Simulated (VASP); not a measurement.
# P4Ir (Pm-3m) in VASP: a series of runs

The runs below take P4Ir through single point, relaxation of cell and atoms, with PBE.

Program: VASP 6.6.1. These are calculated values, not measurements. Logs are shortened: lines on timing, memory, paths and dates and some standing lists are left out, and cuts for length are marked.

## (1) The cell of the first run

The structure is cubic, space group Pm-3m (No. 221). The conventional cell has a = 4.585 Å, b = 4.585 Å, c = 4.585 Å, α = 90.00°, β = 90.00°, γ = 90.00°. P (site symmetry m-3m) has 12 P at 3.24 Å and 8 Ir at 3.97 Å within 4.3 Å. P (site symmetry 4/mmm) has 2 Ir at 2.29 Å within 3.0 Å. Ir (site symmetry m-3m) has 6 P at 2.29 Å within 3.0 Å.

## (2) Single point, PBE

Input file INCAR:

```
PREC = Accurate
ENCUT = 520
EDIFF = 1E-6
ISMEAR = 0
SIGMA = 0.1
LREAL = F
LASPH = T
NELM = 80
ALGO = Normal
ISIF = 2
LWAVE = F
LCHARG = T
GGA = PE
LELF = T
LVHAR = T
NBANDS = 22
```

Input file KPOINTS:

```
regular mesh
0
Gamma
  4 4 4
```

Input file POSCAR:

```
P4Ir
1.0
    4.5850040500      0.0000000000      0.0000000000
    0.0000000000      4.5850040500      0.0000000000
    0.0000000000      0.0000000000      4.5850040500
P Ir
4 1
Direct
    0.0000000000      0.0000000000      0.0000000000
    0.5000000000      0.5000000000      0.0000000000
    0.5000000000      0.0000000000      0.5000000000
    0.0000000000      0.5000000000      0.5000000000
    0.5000000000      0.5000000000      0.5000000000
```

Potentials or basis: VASP PAW PBE potentials, release 64 (P, Ir).

Command:

```console
cat potpaw_PBE.64/P/POTCAR potpaw_PBE.64/Ir/POTCAR > POTCAR
mpirun -np 1 vasp_std > vasp.out
```

OUTCAR:

```text
PREC = Accurate
   ENCUT = 520
   EDIFF = 1E-6
   ISMEAR = 0
   LREAL = F
   LASPH = T
   NELM = 80
   ISIF = 2
   GGA = PE

 ion  position               nearest neighbor table
   1  0.000  0.000  0.000-
   2  0.500  0.500  0.000-   5 2.29   5 2.29
   3  0.500  0.000  0.500-   5 2.29   5 2.29
   4  0.000  0.500  0.500-   5 2.29   5 2.29
   5  0.500  0.500  0.500-   2 2.29   3 2.29   4 2.29   2 2.29   3 2.29   4 2.29

  LATTYP: Found a simple cubic cell.
 ALAT       =     4.5850040500

  Lattice vectors:

 A1 = (   4.5850040500,   0.0000000000,   0.0000000000)
 A2 = (   0.0000000000,   4.5850040500,   0.0000000000)
 A3 = (   0.0000000000,   0.0000000000,   4.5850040500)

Analysis of symmetry for initial positions (statically):
=====================================================================
 Subroutine PRICEL returns:
 Original cell was already a primitive cell.

 Routine SETGRP: Setting up the symmetry group for a
 simple cubic supercell.

 Subroutine GETGRP returns: Found 48 space group operations
 (whereof 48 operations were pure point group operations)
 out of a pool of 48 trial point group operations.

The static configuration has the point symmetry O_h .

Analysis of symmetry for dynamics (positions and initial velocities):
=====================================================================
 Subroutine PRICEL returns:
 Original cell was already a primitive cell.

 Routine SETGRP: Setting up the symmetry group for a
 simple cubic supercell.

 Subroutine GETGRP returns: Found 48 space group operations
 (whereof 48 operations were pure point group operations)
 out of a pool of 48 trial point group operations.

The dynamic configuration has the point symmetry O_h .

 Subroutine INISYM returns: Found 48 space group operations
 (whereof 48 operations are pure point group operations),
 and found     1 'primitive' translations

----------------------------------------------------------------------------------------

                                     Primitive cell

  volume of cell :      96.3872

  direct lattice vectors                    reciprocal lattice vectors
     4.585004050  0.000000000  0.000000000     0.218102316  0.000000000  0.000000000
     0.000000000  4.585004050  0.000000000     0.000000000  0.218102316  0.000000000
     0.000000000  0.000000000  4.585004050     0.000000000  0.000000000  0.218102316

  length of vectors
     4.585004050  4.585004050  4.585004050     0.218102316  0.218102316  0.218102316

  position of ions in fractional coordinates (direct lattice)
     0.000000000  0.000000000  0.000000000
     0.500000000  0.500000000  0.000000000
     0.500000000  0.000000000  0.500000000
     0.000000000  0.500000000  0.500000000
     0.500000000  0.500000000  0.500000000

  ion indices of the primitive-cell ions
   primitive index   ion index
                 1           1
                 2           2
                 3           3
                 4           4
                 5           5

----------------------------------------------------------------------------------------

 KPOINTS: regular mesh

Automatic generation of k-mesh.
 Grid dimensions read from file:
 generate k-points for:    4    4    4

 Generating k-lattice:

  Cartesian coordinates                     Fractional coordinates (reciprocal lattice)
     0.054525579  0.000000000  0.000000000     0.250000000  0.000000000  0.000000000
     0.000000000  0.054525579  0.000000000     0.000000000  0.250000000  0.000000000
     0.000000000  0.000000000  0.054525579     0.000000000  0.000000000  0.250000000

  Length of vectors
     0.054525579  0.054525579  0.054525579

  Shift w.r.t. Gamma in fractional coordinates (k-lattice)
     0.000000000  0.000000000  0.000000000

 Subroutine IBZKPT returns following result:
 ===========================================

 Found     10 irreducible k-points:

 Following reciprocal coordinates:
            Coordinates               Weight
  0.000000  0.000000  0.000000      1.000000
  0.250000  0.000000  0.000000      6.000000
  0.500000  0.000000  0.000000      3.000000
  0.250000  0.250000  0.000000     12.000000
  0.500000  0.250000  0.000000     12.000000
  0.500000  0.500000  0.000000      3.000000
  0.250000  0.250000  0.250000      8.000000
  0.500000  0.250000  0.250000     12.000000
  0.500000  0.500000  0.250000      6.000000
  0.500000  0.500000  0.500000      1.000000
   k-points           NKPTS =     10   k-points in BZ     NKDIM =     10   number of bands    NBANDS=     22
   number of dos      NEDOS =    301   number of ions     NIONS =      5
   total plane-waves  NPLWV =  46656
   dimension x,y,z NGX =    36 NGY =   36 NGZ =   36
   dimension x,y,z NGXF=    72 NGYF=   72 NGZF=   72
   ions per type =               4   1
   NGX,Y,Z   is equivalent  to a cutoff of  13.05, 13.05, 13.05 a.u.
   NGXF,Y,Z  is equivalent  to a cutoff of  26.11, 26.11, 26.11 a.u.
 SYSTEM =  unknown system
   PREC   = accura    normal or accurate (medium, high low for compatibility)
   ISTART =      0    job   : 0-new  1-cont  2-samecut
   ICHARG =      2    charge: 1-file 2-atom 10-const
   ISPIN  =      1    spin polarized calculation?
   LNONCOLLINEAR =      F non collinear calculations
   LSORBIT =      F    spin-orbit coupling
   LASPH  =      T    aspherical Exc in radial PAW
   ENCUT  =  520.0 eV  38.22 Ry    6.18 a.u.   8.53  8.53  8.53*2*pi/ulx,y,z
   NELM   =     80;   NELMIN=  2; NELMDL= -5     # of ELM steps
   EDIFF  = 0.1E-05   stopping-criterion for ELM
   LREAL  =      F    real-space projection
   EDIFFG = 0.1E-04   stopping-criterion for IOM
   NSW    =      0    number of steps for IOM
   IBRION =     -1    ionic relax: 0-MD 1-quasi-New 2-CG
   NFREE  =      0    steps in history (QN), initial steepest desc. (CG)
   ISIF   =      2    stress and relaxation
   ISYM   =      2    0-nonsym 1-usesym 2-fastsym
   POTIM  = 0.5000    time-step for ionic-motion
   TEBEG  =    0.0;   TEEND  =   0.0 temperature during run
   PSTRESS=    0.0 pullay stress
   NELECT =      29.0000    total number of electrons
   NUPDOWN=      -1.0000    fix difference up-down
   EMIN   =  10.00;   EMAX   =-10.00  energy-range for DOS
   EFERMI =   0.00;   METHOD = LEGACY
   ISMEAR =     0;   SIGMA  =   0.10  broadening in eV -4-tet -1-fermi 0-gaus
   EFERMI_NEDOS =   21; number of points for ismear=-14 and -15
   IALGO  =     38    algorithm
   IMIX   =      4    mixing-type and parameters
     AMIX     =   0.40;   BMIX     =  1.00
     AMIX_MAG =   1.60;   BMIX_MAG =  1.00
  volume/ion in A,a.u.               =      19.28       130.09
  Fermi-wavevector in a.u.,A,eV,Ry     =   1.096986  2.073003 16.372957  1.203378
  Thomas-Fermi vector in A             =   2.233338
   LORBIT       =      0    0 simple, 1 ext, 2 COOP (PROOUT), +10 PAW based schemes
   GGA     = PE    functional components
   LHFCALC =     F    Hartree Fock is set to
   AEXX    =    0.0000 exact exchange contribution
   IVDW    =     0    specifies the selected vdW correction
   LEPSILON=     F    determine dielectric tensor
   LRPA    =     F    only Hartree local field effects (RPA)
 non-spin polarized calculation
 Gauss-broadening in eV      SIGMA  =   0.10
  energy-cutoff  :      520.00
  volume of cell :       96.39
 maximum number of plane-waves:      2624
 NGX is ok and might be reduce to    36
   NGX = 17   NGY = 17   NGZ = 17

 number of electron      28.9999997 magnetization

 Free energy of the ion-electron system (eV)
  ---------------------------------------------------
  ext. energy  EPLUGINS =         0.00000000
  ---------------------------------------------------
  free energy    TOTEN  =       -25.49866672 eV

  energy without entropy =      -25.44840600  energy(sigma->0) =      -25.47353636

 E-fermi :   6.0375     XC(G=0): -10.4078

 val. band max:        6.0254705980   @ k =   0.2500   0.0000   0.0000
 cond. band min:       6.0589716466   @ k =   0.5000   0.2500   0.2500
 fundamental gap:      0.0335010487
 Fermi energy:         6.0374910960

 k-point     1 :       0.0000    0.0000    0.0000
  band No.  band energies     occupation
      1      -7.4575      2.00000
      2      -4.6245      2.00000
      3      -4.6245      2.00000
      4      -2.2898      2.00000
      5       1.2744      2.00000
      6       1.2744      2.00000
[... 14 lines left out ...]
     21       8.7440      0.00000
     22       9.1158      0.00000

 k-point     2 :       0.2500    0.0000    0.0000
  band No.  band energies     occupation
      1      -7.0969      2.00000
      2      -4.7078      2.00000
      3      -4.5899      2.00000
      4      -2.5112      2.00000
      5       0.4755      2.00000
      6       1.0989      2.00000
[... 14 lines left out ...]
     21       8.4423      0.00000
     22      10.8435      0.00000

 k-point     3 :       0.5000    0.0000    0.0000
  band No.  band energies     occupation
      1      -6.5350      2.00000
      2      -5.1577      2.00000
      3      -4.5544      2.00000
      4      -2.1647      2.00000
      5      -0.8237      2.00000
      6       0.9419      2.00000
[... 14 lines left out ...]
     21       8.3566      0.00000
     22      12.9018      0.00000
[... 126 lines left out ...]
 k-point     9 :       0.5000    0.5000    0.2500
  band No.  band energies     occupation
      1      -5.1153      2.00000
      2      -4.3382      2.00000
      3      -4.3382      2.00000
      4      -3.1514      2.00000
      5      -1.3413      2.00000
      6      -0.5132      2.00000
[... 14 lines left out ...]
     21      13.2681      0.00000
     22      13.2681      0.00000

 k-point    10 :       0.5000    0.5000    0.5000
  band No.  band energies     occupation
      1      -4.2032      2.00000
      2      -4.2032      2.00000
      3      -4.2032      2.00000
      4      -2.8772      2.00000
      5      -2.0180      2.00000
      6      -0.5040      2.00000
[... 14 lines left out ...]
     21      12.5390      0.00000
     22      12.5390      0.00000

------------------------ aborting loop because EDIFF is reached ----------------------------------------

  FORCE on cell =-STRESS in cart. coord.  units (eV):
  Direction    XX          YY          ZZ          XY          YZ          ZX
  --------------------------------------------------------------------------------------
  -------------------------------------------------------------------------------------
  Total        0.7314829      0.7314829      0.7314829     -0.0000000      0.0000000     -0.0000000
  in kB       12.1589360     12.1589360     12.1589360     -0.0000000      0.0000000     -0.0000000
  external PRESSURE =      12.1589360 kB  Pullay stress =       0.0000000 kB

 VOLUME and BASIS-vectors are now :
 -----------------------------------------------------------------------------
  energy-cutoff  :      520.00
  volume of cell :       96.39
      direct lattice vectors                 reciprocal lattice vectors
     4.585004050  0.000000000  0.000000000     0.218102316  0.000000000  0.000000000
     0.000000000  4.585004050  0.000000000     0.000000000  0.218102316  0.000000000
     0.000000000  0.000000000  4.585004050     0.000000000  0.000000000  0.218102316

 POSITION                                       TOTAL-FORCE (eV/Angst)
 -----------------------------------------------------------------------------------
      0.00000      0.00000      0.00000         0.000000      0.000000      0.000000
      2.29250      2.29250      0.00000         0.000000      0.000000      0.000000
      2.29250      0.00000      2.29250         0.000000      0.000000      0.000000
      0.00000      2.29250      2.29250         0.000000      0.000000      0.000000
      2.29250      2.29250      2.29250         0.000000      0.000000      0.000000
 -----------------------------------------------------------------------------------
    total drift:                                0.000000      0.000000      0.000000

  FREE ENERGIE OF THE ION-ELECTRON SYSTEM (eV)
  ---------------------------------------------------
  free  energy   TOTEN  =       -25.4986667248 eV

  energy  without entropy=      -25.4484060023  energy(sigma->0) =      -25.47353636
```

It took 26 s on 1 thread of Intel Xeon Platinum 8375C at 2.90GHz (Ice Lake), shared host; peak memory 0.21 GiB.

What came out:

* Free energy: -25.4987 eV
* Pressure: 1.2 GPa

Caveat: spin-orbit coupling is left out, which moves the levels of the heavy elements.

## (3) Single point, PBE

This run uses another cell than the first one, of 19.36 Å³/atom, 1.005 times its volume.

Input file INCAR:

```
PREC = Accurate ; ENCUT = 520
EDIFF = 1E-6 ; ISMEAR = 0
SIGMA = 0.1 ; LREAL = False
LASPH = True ; NELM = 60
ALGO = Normal ; ISIF = 2
LWAVE = False ; LCHARG = True
GGA = PE ; LELF = True
LVHAR = True ; NBANDS = 22
```

Input file KPOINTS:

```
Automatic mesh
0
Gamma
  8 8 8
```

Changes to POSCAR since step 2:

```diff
@@ -2,5 +2,5 @@
 1.0
-    4.5850040500      0.0000000000      0.0000000000
-    0.0000000000      4.5850040500      0.0000000000
-    0.0000000000      0.0000000000      4.5850040500
+    4.5919118906      0.0000000000      0.0000000000
+    0.0000000000      4.5919118906      0.0000000000
+    0.0000000000      0.0000000000      4.5919118906
 P Ir
```

Potentials or basis: VASP PAW PBE potentials, release 64 (P, Ir).

Command:

```console
cat potpaw_PBE.64/P/POTCAR potpaw_PBE.64/Ir/POTCAR > POTCAR
mpirun -np 1 vasp_std > vasp.out
```

Wall time 80 s (1 thread of Intel Xeon Platinum 8375C at 2.90GHz (Ice Lake), shared host); peak memory 0.24 GiB.

The run converged. Its results:

```yaml
Free_energy: -25.6713 eV
Pressure: 0.3 GPa
```

Levels at points of the mesh, in eV from the Fermi level:
| k point | band 11 | band 12 | band 13 | band 14 | band 15 | band 16 | band 17 | band 18 |
| --- | --- | --- | --- | --- | --- | --- | --- | --- |
| (0.00, 0.00, 0.00) | -1.15 | -1.15 | -0.58 | -0.58 | -0.58 | -0.43 | -0.43 | -0.43 |
| (0.50, 0.00, 0.00) | -1.54 | -1.22 | -0.99 | -0.92 | -0.92 | -0.82 | 0.26 | 0.26 |
| (0.50, 0.50, 0.00) | -2.71 | -2.71 | -0.90 | 0.01 | 0.26 | 0.76 | 0.76 | 1.64 |
| (0.50, 0.50, 0.50) | -1.58 | -1.58 | -1.58 | 1.75 | 1.75 | 1.75 | 3.17 | 3.17 |

Caveat: spin-orbit coupling is left out, which moves the levels of the heavy elements.

## (4) Relaxation of cell and atoms, PBE

Input file INCAR:

```
PREC = Accurate ; ENCUT = 600
EDIFF = 1E-6 ; ISMEAR = 0
SIGMA = 0.1 ; LREAL = False
LASPH = True ; NELM = 80
ALGO = Normal ; ISIF = 3
LWAVE = False ; LCHARG = False
GGA = PE ; IBRION = 2
NSW = 100 ; EDIFFG = -0.01
```

Input file KPOINTS:

```
regular mesh
0
Gamma
  8 8 8
```

Changes to POSCAR since step 3:

```diff
@@ -2,5 +2,5 @@
 1.0
-    4.5919118906      0.0000000000      0.0000000000
-    0.0000000000      4.5919118906      0.0000000000
-    0.0000000000      0.0000000000      4.5919118906
+    4.5850040500      0.0000000000      0.0000000000
+    0.0000000000      4.5850040500      0.0000000000
+    0.0000000000      0.0000000000      4.5850040500
 P Ir
```

Command:

```console
cat potpaw_PBE.64/P/POTCAR potpaw_PBE.64/Ir/POTCAR > POTCAR
mpirun -np 1 vasp_std > vasp.out
```

It took 4 min on 1 thread of Intel Xeon Platinum 8375C at 2.90GHz (Ice Lake), shared host; peak memory 0.28 GiB.

Results (log left out):

```
Free energy                            : -25.6720 eV
Relaxed volume                         : 19.43 Å³/atom
Relaxed cell                           : a = 4.597 Å, b = 4.597 Å, c = 4.597 Å, α = 90.00°, β = 90.00°, γ = 90.00°
Space group after relaxing (to 0.05 Å) : Pm-3m (No. 221)
Energy gained by relaxing              : 0.4 meV/atom
Ionic steps                            : 3
Pressure after relaxing                : 0.0 GPa
```

The path:
| step | energy change (eV) | largest force (eV/Å) | pressure (GPa) | volume (Å³) |
| --- | --- | --- | --- | --- |
| 1 | 0.0000 | 0.0000 | 0.84 | 96.39 |
| 2 | -0.0006 | 0.0000 | -0.66 | 97.80 |
| 3 | -0.0020 | 0.0000 | 0.00 | 97.16 |

Final structure:
```
P Ir
1.0
     4.59717    0.00000    0.00000
     0.00000    4.59717    0.00000
     0.00000    0.00000    4.59717
P Ir
4 1
Direct
  0.00000 0.00000 0.00000
  0.50000 0.50000 0.00000
  0.50000 0.00000 0.50000
  0.00000 0.50000 0.50000
  0.50000 0.50000 0.50000
```

Levels at points of the mesh, in eV from the Fermi level:
```
           k point  band 11  band 12  band 13  band 14  band 15  band 16  band 17  band 18
(0.00, 0.00, 0.00)    -1.15    -1.15    -0.58    -0.58    -0.58    -0.43    -0.43    -0.43
(0.50, 0.00, 0.00)    -1.53    -1.21    -0.99    -0.92    -0.92    -0.82     0.25     0.25
(0.50, 0.50, 0.00)    -2.70    -2.70    -0.89     0.01     0.26     0.76     0.76     1.63
(0.50, 0.50, 0.50)    -1.57    -1.57    -1.57     1.75     1.75     1.75     3.16     3.16
```

Caveat: the bands computed are all filled at some k points, so no gap is given; spin-orbit coupling is left out, which moves the levels of the heavy elements.

## (5) The runs side by side

```csv
task,cell,k mesh,cutoff (eV),gap on the mesh (eV),pressure (GPa)
single point,"a = 4.585 Å, 5 atoms",4 × 4 × 4,520,none,1.2
single point,"a = 4.592 Å, 5 atoms",8 × 8 × 8,520,none,0.3
relaxation of cell and atoms,"relaxed from a = 4.585 Å, 5 atoms",8 × 8 × 8,600,-,0.0
```

Alike in all rows: level PBE; potentials or basis VASP PAW PBE potentials, release 64 (P, Ir); no spin polarisation; smearing gaussian 0.1 eV.

Caveats: spin-orbit coupling is left out, which moves the levels of the heavy elements; the bands computed are all filled at some k points, so no gap is given (some runs).

Total energies depend on the potentials used, so only differences within one code and one set of settings carry meaning.

A closer look at the VASP input:

The output of one of the VASP runs behind these results (P4Ir, PBE, 8×8×8 mesh) holds a warning:

```
Your highest band is occupied at some k-points! Unless you are
performing a calculation for an insulator or semiconductor, without
unoccupied bands, you have included TOO FEW BANDS!! Please increase
the parameter NBANDS in file INCAR to ensure that the highest band
is unoccupied at all k-points. It is always recommended to include
a few unoccupied bands to accelerate the convergence of
molecular-dynamics runs (even for insulators or semiconductors),
since the presence of unoccupied bands improves wavefunction
prediction and helps to suppress 'band-crossings'.
```

With 18 bands the highest one wasn't always empty. A run without an empty band can't tell whether further states should be occupied, and if they should, its results are off.

So the calculation was run again with this line in the INCAR, and nothing else changed:

```
NBANDS = 26
```

The warning no longer appears.

|  | first run | second run |
| --- | --- | --- |
| energy per atom, σ → 0 (eV) | -5.1317 | -5.1317 |
| relaxed volume per atom (Å³) | 19.43 | 19.43 |
| relaxed length of the first cell vector (Å) | 4.597 | 4.597 |

Here the values hardly move, which could only be known by checking.

Both runs used VASP 6.6.1, the later one in a build with local bug fixes. The second took 114 s on one core of an Intel Xeon 6975P-C, on a shared host.
